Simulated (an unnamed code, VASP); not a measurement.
# TiSeS in two plane-wave programs, part 2 of 2

Wanted: the spread between two codes on one cell, functional and k mesh. The cell is taken from a series of runs on this material, whose earlier steps may have relaxed, scaled, displaced or heated it; both programs get it as it stands.

VASP 6.6.1 and the unnamed code.

So far: Starting point; the unnamed code: zone-centre phonons, LDA.

**3. VASP: zone-centre phonons, LDA**

Level of this step: LDA, no spin polarisation; plane waves and PAW (Ti_sv, S, Se) (VASP).

The same cell, functional (in two slightly different forms), mesh and smearing now go to VASP, with its own data sets.

Lines of VASP's logs that name or quote its potential files are left out.

INCAR reads:

```
SYSTEM = TiSeS
PREC = Accurate
ENCUT = 500
EDIFF = 1E-08
NELM = 120
ISMEAR = 1
SIGMA = 0.15
LREAL = .FALSE.
ALGO = Normal
GGA = CA
NBANDS = 18
LASPH = .TRUE.
LORBIT = 11
LWAVE = .FALSE.
LCHARG = .FALSE.
ISIF = 2
LDIPOL = .TRUE.
IDIPOL = 3
DIPOL = 0.5 0.5 0.332
LVHAR = .TRUE.
IBRION = 8
GGA_COMPAT = .FALSE.
NELMDL = -8
KPAR = 2
```

POSCAR reads:

```
TiSeS
1.0
    3.3719743376      0.0000000000      0.0000000000
   -1.6859871688      2.9202154373      0.0000000000
    0.0000000000      0.0000000000     30.0000000000
Ti S Se
1 1 1
Direct
    0.0000000000      0.0000000000      0.3353054908
    0.3333333333      0.6666666667      0.3799585079
    0.6666666667      0.3333333333      0.2814026680
```

KPOINTS reads:

```
Automatic mesh
0
Gamma
18 18 1
0 0 0
```

PAW data sets: Ti_sv, S and Se (LDA family, release 64).

On the command line:

```
> mpirun -np 2 vasp_std
```

Numbers of over 12 decimals in the logs are rounded to 6 here.

The program printed:

```text
[banner, memory and clock lines left out]
running    2 mpi-ranks, on    1 nodes
 distrk:  each k-point on    1 cores,    2 groups
 distr:  one band on    1 cores,    1 groups

 POSCAR found type information on POSCAR TiS Se
 POSCAR found :  3 types and       3 ions
 LDA part: xc-table for (Slater(with rela. corr.)+CA(PZ))
 , standard interpolation
 POSCAR, INCAR and KPOINTS ok, starting setup
 FFT: planning ... GRIDC
 FFT: planning ... GRID_SOFT
 FFT: planning ... GRID
 WAVECAR not read
 entering main loop
       N       E                     dE             d eps       ncg     rms          rms(c)
DAV:   1     0.171857159827E+03    0.17186E+03   -0.10438E+04  1636   0.973E+02
DAV:   2     0.194764090741E+01   -0.16991E+03   -0.16586E+03  1736   0.241E+02
DAV:   3    -0.229609289393E+02   -0.24909E+02   -0.24766E+02  2376   0.853E+01
DAV:   4    -0.240138974571E+02   -0.10530E+01   -0.10510E+01  1826   0.174E+01
DAV:   5    -0.240985539115E+02   -0.84656E-01   -0.84634E-01  2104   0.382E+00
DAV:   6    -0.240993200757E+02   -0.76616E-03   -0.76614E-03  1866   0.477E-01
DAV:   7    -0.240993472592E+02   -0.27184E-04   -0.27183E-04  2120   0.741E-02
DAV:   8    -0.240993474735E+02   -0.21424E-06   -0.21468E-06  1888   0.798E-03    0.139E+01
DAV:   9    -0.222893593738E+02    0.18100E+01   -0.30496E+01  1654   0.445E+01    0.104E+01
DAV:  10    -0.214803317235E+02    0.80903E+00   -0.20955E+01  1792   0.339E+01    0.608E+00
DAV:  11    -0.210645514682E+02    0.41578E+00   -0.41332E+00  1456   0.159E+01    0.199E+00
DAV:  12    -0.210173864771E+02    0.47165E-01   -0.30073E-01  1508   0.434E+00    0.710E-01
DAV:  13    -0.210146945493E+02    0.26919E-02   -0.16336E-02  1700   0.963E-01    0.486E-01
DAV:  14    -0.210133571135E+02    0.13374E-02   -0.37704E-03  1566   0.445E-01    0.261E-01
[...]
DAV:  26    -0.210137981203E+02   -0.81437E-05   -0.31360E-07  1520   0.188E-03    0.554E-04
DAV:  27    -0.210138004822E+02   -0.23619E-05   -0.50075E-08  1590   0.692E-04    0.522E-04
DAV:  28    -0.210138021783E+02   -0.16961E-05   -0.30549E-08  1436   0.713E-04    0.510E-04
DAV:  29    -0.210138030352E+02   -0.85691E-06   -0.24342E-08  1416   0.974E-04    0.212E-04
DAV:  30    -0.210138033458E+02   -0.31060E-06   -0.40356E-09  1240   0.504E-04    0.157E-04
DAV:  31    -0.210138034447E+02   -0.98935E-07   -0.37421E-10  1120   0.193E-04    0.152E-04
DAV:  32    -0.210138035000E+02   -0.55320E-07   -0.10332E-11  1046   0.101E-04    0.497E-05
DAV:  33    -0.210138035082E+02   -0.81950E-08    0.35648E-10   882   0.451E-05
   1 F= -.21013804E+02 E0= -.21013957E+02  d E =0.461187E-03
 Linear response reoptimize wavefunctions to high precision
DAV:   1    -0.210138035130E+02   -0.47344E-08    0.35181E-10  1036   0.326E-05
DAV:   2    -0.210138035130E+02   -0.21828E-10    0.39556E-10   888   0.143E-05
 Linear response DOF=           6
 Linear response progress:
  Degree of freedom:   1/  6
       N       E                     dE             d eps       ncg     rms          rms(c)
RMM:   1    -0.694141302154E+00   -0.69414E+00    0.14837E+01  5908   0.128E+02
RMM:   2    -0.666381066754E+00    0.27760E-01   -0.32224E-01 10350   0.468E+00    0.236E-01
RMM:   3    -0.663806244461E+00    0.25748E-02   -0.23972E-02 11872   0.105E+00    0.119E-01
RMM:   4    -0.663913946561E+00   -0.10770E-03   -0.14811E-02 14316   0.510E-01    0.325E-02
RMM:   5    -0.665232122214E+00   -0.13182E-02   -0.13543E-03 15057   0.197E-01    0.131E-02
RMM:   6    -0.665717808487E+00   -0.48569E-03   -0.42491E-04 15380   0.873E-02    0.592E-03
RMM:   7    -0.665814718024E+00   -0.96910E-04   -0.77017E-05 14921   0.413E-02    0.408E-03
RMM:   8    -0.665910744338E+00   -0.96026E-04   -0.27454E-05 15292   0.220E-02    0.848E-04
RMM:   9    -0.665907742069E+00    0.30023E-05   -0.14246E-05 15975   0.118E-02    0.431E-04
RMM:  10    -0.665910039095E+00   -0.22970E-05   -0.89160E-06 15975   0.660E-03    0.238E-04
[...]
RMM:  35    -0.748932892620E+00   -0.27528E-08   -0.16159E-07  2321   0.146E-04    0.144E-05
RMM:  36    -0.748932895324E+00   -0.27037E-08   -0.13314E-07  2254   0.140E-04    0.154E-05
RMM:  37    -0.748932896843E+00   -0.15194E-08   -0.15356E-07  2287   0.134E-04    0.164E-05
RMM:  38    -0.748932899211E+00   -0.23675E-08   -0.14766E-07  2241   0.129E-04    0.173E-05
RMM:  39    -0.748932901381E+00   -0.21699E-08   -0.14604E-07  2172   0.124E-04    0.183E-05
 first order change of Fermi-energy   0.12384E+01
 force on displaced ion       1 direction 3 :  -0.000   0.000 -36.566
 Linear response progress:
  Degree of freedom:   3/  6
       N       E                     dE             d eps       ncg     rms          rms(c)
RMM:   1    -0.115149921747E+00   -0.11515E+00   -0.16905E-01 14520   0.205E+00
RMM:   2    -0.975091116106E-01    0.17641E-01   -0.11858E-02 11552   0.655E-01    0.121E-01
RMM:   3    -0.980646166702E-01   -0.55551E-03   -0.13824E-03 12574   0.217E-01    0.557E-02
RMM:   4    -0.985140981261E-01   -0.44948E-03   -0.55142E-04 14007   0.101E-01    0.216E-02
RMM:   5    -0.986813572779E-01   -0.16726E-03   -0.12373E-04 15089   0.472E-02    0.977E-03
RMM:   6    -0.986471389492E-01    0.34218E-04   -0.27259E-05 14975   0.212E-02    0.390E-03
RMM:   7    -0.986590854375E-01   -0.11946E-04   -0.24795E-05 14789   0.108E-02    0.186E-03
[...]
RMM:  17    -0.986668817331E-01   -0.72223E-08   -0.10119E-07 15788   0.370E-05    0.888E-07
RMM:  18    -0.986668845760E-01   -0.28429E-08   -0.22237E-08 15932   0.256E-05    0.586E-07
 first order change of Fermi-energy   0.33837E-03
 force on displaced ion       2 direction 1 :  -5.236   0.001   0.001
 Linear response progress:
  Degree of freedom:   4/  6
       N       E                     dE             d eps       ncg     rms          rms(c)
RMM:   1    -0.190116099718E+00   -0.19012E+00   -0.30361E-01  2873   0.304E+00
RMM:   2    -0.145253937776E+00    0.44862E-01   -0.29518E-02  2683   0.806E-01    0.319E-01
RMM:   3    -0.142941624673E+00    0.23123E-02   -0.16427E-02  2681   0.653E-01    0.348E-01
[... 8 lines left out ...]
RMM:  12    -0.140911220972E+00   -0.60065E-05   -0.11231E-05  3264   0.251E-03    0.389E-04
RMM:  13    -0.140922338112E+00   -0.11117E-04   -0.64256E-06  2974   0.183E-03    0.254E-04
RMM:  14    -0.140924761555E+00   -0.24234E-05   -0.64227E-06  3070   0.123E-03    0.138E-04
[...]
RMM:  21    -0.140919780600E+00    0.97242E-07   -0.27241E-07  3296   0.515E-05    0.568E-06
RMM:  22    -0.140919788093E+00   -0.74936E-08   -0.13978E-07  3435   0.357E-05    0.401E-06
RMM:  23    -0.140919812391E+00   -0.24298E-07   -0.10463E-07  3389   0.274E-05    0.296E-06
RMM:  24    -0.140919855001E+00   -0.42610E-07   -0.25046E-08  3308   0.230E-05    0.640E-07
RMM:  25    -0.140919883160E+00   -0.28159E-07   -0.48541E-10  3335   0.201E-05    0.719E-07
RMM:  26    -0.140919912937E+00   -0.29777E-07   -0.33422E-08  3153   0.185E-05    0.890E-07
RMM:  27    -0.140919930172E+00   -0.17235E-07   -0.17001E-08  2909   0.181E-05    0.276E-07
RMM:  28    -0.140919935410E+00   -0.52379E-08   -0.99275E-09  2719   0.175E-05    0.164E-07
 first order change of Fermi-energy  -0.11587E+01
 force on displaced ion       2 direction 3 :  -0.000   0.000  -4.709
 Linear response progress:
  Degree of freedom:   5/  6
       N       E                     dE             d eps       ncg     rms          rms(c)
RMM:   1    -0.789480198515E-01   -0.78948E-01   -0.25917E-02 14515   0.139E+00
RMM:   2    -0.733352712946E-01    0.56127E-02   -0.52255E-03 11459   0.388E-01    0.734E-02
RMM:   3    -0.736540743605E-01   -0.31880E-03   -0.13215E-03 13469   0.138E-01    0.424E-02
[... 8 lines left out ...]
RMM:  12    -0.740129603235E-01    0.19197E-07    0.23989E-07 16019   0.315E-04    0.228E-05
RMM:  13    -0.740129836594E-01   -0.23336E-07    0.18083E-08 15670   0.181E-04    0.542E-06
RMM:  14    -0.740129799636E-01    0.36958E-08    0.16893E-08 16124   0.103E-04    0.545E-06
 first order change of Fermi-energy   0.36936E-03
 force on displaced ion       3 direction 1 :  -3.085  -0.000  -0.001
 Linear response progress:
  Degree of freedom:   6/  6
       N       E                     dE             d eps       ncg     rms          rms(c)
RMM:   1    -0.157528280968E+00   -0.15753E+00   -0.15155E-01  2788   0.267E+00
RMM:   2    -0.124482321280E+00    0.33046E-01   -0.21789E-02  2665   0.668E-01    0.243E-01
RMM:   3    -0.121168376997E+00    0.33139E-02   -0.14100E-02  2659   0.471E-01    0.200E-01
RMM:   4    -0.119250004482E+00    0.19184E-02   -0.19249E-03  2482   0.305E-01    0.104E-01
RMM:   5    -0.119231541721E+00    0.18463E-04   -0.69800E-04  2716   0.163E-01    0.527E-02
RMM:   6    -0.119340598660E+00   -0.10906E-03   -0.25761E-04  3128   0.758E-02    0.307E-02
RMM:   7    -0.119511248709E+00   -0.17065E-03   -0.71934E-05  3078   0.452E-02    0.908E-03
RMM:   8    -0.119581698552E+00   -0.70450E-04   -0.21086E-05  3351   0.233E-02    0.410E-03
RMM:   9    -0.119634332166E+00   -0.52634E-04   -0.81346E-06  3175   0.116E-02    0.281E-03
RMM:  10    -0.119704551805E+00   -0.70220E-04   -0.13351E-05  2842   0.906E-03    0.138E-03
RMM:  11    -0.119702898889E+00    0.16529E-05   -0.13170E-05  3356   0.402E-03    0.661E-04
RMM:  12    -0.119729749157E+00   -0.26850E-04   -0.24488E-06  2971   0.306E-03    0.450E-04
RMM:  13    -0.119735793796E+00   -0.60446E-05   -0.52736E-06  3062   0.169E-03    0.224E-04
RMM:  14    -0.119738604975E+00   -0.28112E-05   -0.27808E-06  2985   0.145E-03    0.202E-04
[...]
RMM:  22    -0.119733868853E+00    0.27633E-07   -0.97631E-08  3396   0.324E-05    0.416E-06
RMM:  23    -0.119733878380E+00   -0.95273E-08   -0.16655E-07  3372   0.210E-05    0.381E-06
RMM:  24    -0.119733904777E+00   -0.26398E-07   -0.53323E-08  3083   0.185E-05    0.175E-06
RMM:  25    -0.119733938380E+00   -0.33602E-07   -0.81383E-08  3169   0.157E-05    0.892E-07
RMM:  26    -0.119733983747E+00   -0.45367E-07   -0.30803E-09  3166   0.138E-05    0.666E-07
RMM:  27    -0.119734013319E+00   -0.29572E-07   -0.31032E-08  3047   0.129E-05    0.370E-07
RMM:  28    -0.119734028956E+00   -0.15638E-07   -0.22424E-08  2832   0.125E-05    0.220E-07
RMM:  29    -0.119734036505E+00   -0.75493E-08   -0.55032E-08  2617   0.123E-05    0.139E-07
 first order change of Fermi-energy  -0.55273E+00
 force on displaced ion       3 direction 3 :   0.000  -0.000  -4.527
 Linear response finished
```

From OUTCAR (step 3):

```text
ion  position               nearest neighbor table
   1  0.000  0.000  0.335-   2 2.36   2 2.36   2 2.36   3 2.53   3 2.53   3 2.53
   2  0.333  0.667  0.380-   1 2.36   1 2.36   1 2.36
   3  0.667  0.333  0.281-   1 2.53   1 2.53   1 2.53

  LATTYP: Found a hexagonal cell.
 ALAT       =     3.3719743376
 C/A-ratio  =     8.8968648621

 Subroutine GETGRP returns: Found  6 space group operations
 (whereof  6 operations were pure point group operations)

The static configuration has the point symmetry C_3v.

 Found     37 irreducible k-points:

   k-points           NKPTS =     37   k-points in BZ     NKDIM =     37   number of bands    NBANDS=     18

   dimension x,y,z NGX =    28 NGY =   28 NGZ =  224
   dimension x,y,z NGXF=    56 NGYF=   56 NGZF=  448

   ENCUT  =  500.0 eV  36.75 Ry    6.06 a.u.   6.15  6.15 54.70*2*pi/ulx,y,z

   NELECT =      24.0000    total number of electrons

 k-points in reciprocal lattice and weights: Automatic mesh
   0.00000000  0.00000000  0.00000000       0.003
   0.05555556  0.00000000  0.00000000       0.019
   0.11111111  0.00000000  0.00000000       0.019
   0.16666667  0.00000000  0.00000000       0.019
   0.22222222 -0.00000000  0.00000000       0.019
   0.27777778  0.00000000  0.00000000       0.019
   0.33333333  0.00000000  0.00000000       0.019
   0.38888889  0.00000000  0.00000000       0.019
   0.44444444 -0.00000000  0.00000000       0.019
[...]
0.33333333  0.27777778  0.00000000       0.037
   0.33333333  0.33333333  0.00000000       0.006

 dipolmoment           0.000000      0.000000      0.001015 electrons x Angstroem

 average (electrostatic) potential at core
       1 -84.8175       2 -95.2062       3 -67.4278

  Total        0.0454183      0.0454183      0.0716796      0.0000000      0.0000000      0.0000000
  in kB        0.2463324      0.2463324      0.3887639      0.0000000      0.0000000      0.0000000
  external PRESSURE =       0.2938096 kB  Pullay stress =       0.0000000 kB

  energy-cutoff  :      500.00
  volume of cell :      295.41
      direct lattice vectors                 reciprocal lattice vectors
     3.371974338  0.000000000  0.000000000     0.296562162  0.171220244  0.000000000
    -1.685987169  2.920215437  0.000000000     0.000000000  0.342440488  0.000000000
     0.000000000  0.000000000 30.000000000     0.000000000  0.000000000  0.033333333

 POSITION                                       TOTAL-FORCE (eV/Angst)
 -----------------------------------------------------------------------------------
      0.00000      0.00000     10.05916         0.000000      0.000000      0.013428
     -0.00000      1.94681     11.39876         0.000000     -0.000000      0.023268
      1.68599      0.97341      8.44208        -0.000000      0.000000     -0.036696
 -----------------------------------------------------------------------------------
    total drift:                               -0.000000      0.000000     -0.000146

 Eigenvectors and eigenvalues of the dynamical matrix
 ----------------------------------------------------

   1 f  =   14.251500 THz    89.544812 2PiTHz  475.378855 cm-1    58.939440 meV
             X         Y         Z           dx          dy          dz
      0.000000  0.000000 10.059165    -0.000000    0.000000    0.960472
     -0.000000  1.946810 11.398755    -0.000000    0.000000   -0.256938
      1.685987  0.973405  8.442080     0.000000   -0.000000   -0.107125

   2 f  =    7.731317 THz    48.577296 2PiTHz  257.888970 cm-1    31.974143 meV
             X         Y         Z           dx          dy          dz
      0.000000  0.000000 10.059165    -0.000000   -0.000000    0.123989
     -0.000000  1.946810 11.398755     0.000000    0.000000    0.739394
      1.685987  0.973405  8.442080    -0.000000   -0.000000   -0.661758

   3 f  =    7.261430 THz    45.624911 2PiTHz  242.215236 cm-1    30.030848 meV
             X         Y         Z           dx          dy          dz
      0.000000  0.000000 10.059165    -0.000001    0.483436    0.000000
     -0.000000  1.946810 11.398755     0.000001   -0.858700    0.000000
      1.685987  0.973405  8.442080    -0.000000    0.170069   -0.000000

   4 f  =    7.261430 THz    45.624911 2PiTHz  242.215236 cm-1    30.030848 meV
             X         Y         Z           dx          dy          dz
      0.000000  0.000000 10.059165    -0.483436   -0.000001   -0.000000
     -0.000000  1.946810 11.398755     0.858700    0.000001   -0.000000
      1.685987  0.973405  8.442080    -0.170069   -0.000000    0.000000

   5 f  =    4.107615 THz    25.808907 2PiTHz  137.015294 cm-1    16.987724 meV
             X         Y         Z           dx          dy          dz
      0.000000  0.000000 10.059165     0.000006    0.680840    0.000000
     -0.000000  1.946810 11.398755     0.000002    0.246720    0.000000
      1.685987  0.973405  8.442080    -0.000007   -0.689628    0.000000

   6 f  =    4.107615 THz    25.808907 2PiTHz  137.015294 cm-1    16.987724 meV
             X         Y         Z           dx          dy          dz
      0.000000  0.000000 10.059165    -0.680840    0.000006    0.000000
     -0.000000  1.946810 11.398755    -0.246720    0.000002    0.000000
      1.685987  0.973405  8.442080     0.689628   -0.000007   -0.000000

   7 f/i=    0.007368 THz     0.046297 2PiTHz    0.245781 cm-1     0.030473 meV
             X         Y         Z           dx          dy          dz
      0.000000  0.000000 10.059165     0.163235    0.525453   -0.000000
     -0.000000  1.946810 11.398755     0.133258    0.428958   -0.000000
      1.685987  0.973405  8.442080     0.208829    0.672221   -0.000000

   8 f/i=    0.007368 THz     0.046297 2PiTHz    0.245781 cm-1     0.030473 meV
             X         Y         Z           dx          dy          dz
      0.000000  0.000000 10.059165    -0.525453    0.163235   -0.000000
     -0.000000  1.946810 11.398755    -0.428958    0.133258   -0.000000
      1.685987  0.973405  8.442080    -0.672221    0.208829    0.000000

   9 f/i=    5.130684 THz    32.237037 2PiTHz  171.141188 cm-1    21.218793 meV
             X         Y         Z           dx          dy          dz
      0.000000  0.000000 10.059165    -0.000000   -0.000000   -0.249239
     -0.000000  1.946810 11.398755    -0.000000   -0.000000   -0.622318
      1.685987  0.973405  8.442080    -0.000000   -0.000000   -0.742025

 ELASTIC MODULI CONTR FROM IONIC RELAXATION (kBar)
 Direction    XX          YY          ZZ          XY          YZ          ZX
 --------------------------------------------------------------------------------
 XX        -104.2940    -69.5574   -161.8360     -0.0000     48.4902      0.0000
 YY         -69.5574   -104.2940   -161.8360      0.0000    -48.4902     -0.0000
 ZZ        -161.8360   -161.8360   -301.4429      0.0000     -0.0000     -0.0000
 XY          -0.0000      0.0000      0.0000    -17.3683      0.0000     44.0057
 YZ          48.4902    -48.4902     -0.0000      0.0000   -153.1295     -0.0000
 ZX           0.0000     -0.0000     -0.0000     44.0057     -0.0000   -121.0195
 --------------------------------------------------------------------------------

 vacuum level on the upper side and lower side of the slab         2.209         2.190
```

This run has no spin polarisation, so a moment on Ti, if there is one, isn't seen. Energies printed during the response cycles are not total energies of the cell.

**4. Comparison**

Known differences besides the potentials themselves: the two LDA forms differ slightly; the unnamed code cuts the interaction across the vacuum, VASP repeats the sheet with a dipole correction (LDIPOL); the data sets hold 34 valence electrons in the unnamed code (on its default PAW (the set named soft_2) files) and 24 in VASP; the cutoff is 420 eV in the unnamed code and 500 eV in VASP; VASP's log shows a relativistic correction to its local exchange, the unnamed code's none. Total energies have different zeros and are not compared.

Both answers:

```
                              quantity  unnamed   VASP  difference
frequency 1 of the sorted lists (cm⁻¹)     0.0  -171.1      +171.1
```

That frequency is where the two lists differ most. Here are all the zone-centre modes by rising frequency (cm⁻¹; imaginary ones negative). Three are rigid translations and should lie at zero:

```csv
program,modes
unnamed code,"0.0, 0.0, 0.0, 134.9, 134.9, 240.8, 240.8, 250.4, 377.4"
VASP,"-171.1, -0.2, -0.2, 137.0, 137.0, 242.2, 242.2, 257.9, 475.4"
```

Not compared: the zone-centre modes one by one (VASP has an acoustic mode far from zero). Where the cell holds vacuum, a pressure given here is an average over it and none of the material.

**5. Summary of results**

```json
{
 "difference in frequency 1 of the sorted lists (zone-centre phonons, LDA)": "171 cm⁻¹"
}
```

**Reading.** The difference in frequency 1 of the sorted lists is 171 cm⁻¹ (zone-centre phonons, LDA). The data sets hold unlike numbers of valence electrons (34 in the unnamed code and 24 in VASP), so part of the differences may come from the potentials. What causes the difference of the zone-centre phonons, LDA pair stays open here. How closely two codes agree says nothing of how well the functional describes the real material.

**Rerun: the dipole correction in a response run**

The input of VASP's phonon run in step 3 combines linear response (IBRION = 8) with the dipole correction (LDIPOL). VASP doesn't warn of that, but in this version the combination can spoil the modes that move atoms along the normal. The modes show it: a free slab can be moved in any direction at no cost, so three of them must be zero, yet only two lie within 10 cm⁻¹ of zero.

The rerun leaves the dipole correction out. Changes to INCAR:

```diff
-LDIPOL = .TRUE.
-IDIPOL = 3
-DIPOL = 0.5 0.5 0.332
-LVHAR = .TRUE.
-KPAR = 2
+KPAR = 16
```

KPAR shares the k points among the ranks. The runs of the test:

| run | LDIPOL |
| --- | --- |
| first run | on |
| rerun | off |
| finite displacements | on |

The modes in cm⁻¹, with imaginary ones negative and each column sorted, so that a row need not be the same vibration throughout:

| no. | first run | rerun | finite displacements | unnamed code, unchanged |
| --- | --- | --- | --- | --- |
| 1 | -171.1 | -0.3 | -0.1 | 0.0 |
| 2 | -0.2 | -0.3 | 0.0 | 0.0 |
| 3 | -0.2 | -0.1 | 0.0 | 0.0 |
| 4 | 137.0 | 137.0 | 137.0 | 134.9 |
| 5 | 137.0 | 137.0 | 137.0 | 134.9 |
| 6 | 242.2 | 242.2 | 242.3 | 240.8 |
| 7 | 242.2 | 242.2 | 242.3 | 240.8 |
| 8 | 257.9 | 250.9 | 250.9 | 250.4 |
| 9 | 475.4 | 378.3 | 378.4 | 377.4 |

Finite displacements (IBRION = 6) are an independent check, and do work with the dipole correction. Row by row, the rerun and that check differ by at most 0.3 cm⁻¹. The first run was on 2 MPI ranks of AMD EPYC 7R43 (Zen 3), shared host. The new runs used another build of VASP 6.6.1, on 16 MPI ranks of AMD EPYC (Zen 4) in a virtual machine, shared host.

Row by row, the first run and the rerun differ most at no. 1 (-171.1 against -0.3 cm⁻¹), no. 8 (257.9 against 250.9 cm⁻¹) and no. 9 (475.4 against 378.3 cm⁻¹). Row by row, the rerun and the unnamed code differ by at most 2.1 cm⁻¹. The new values replace the first ones. The other numbers above are still those of the first settings.

[Lines on the potential files, build, host, timing and source positions are cut from VASP's logs without a mark.]

[Logs are printed without paths, hosts, clocks, repeated set-up lines and the standing remarks that a program may print on its own settings, such as how far it seeks lower states.]

[Hosts, paths, dates, database ids (printed as entryN), source tags and the programs' standing remarks are cut or masked in the printed files.]

[VASP runs that did not converge can be left out without a line of their own.]
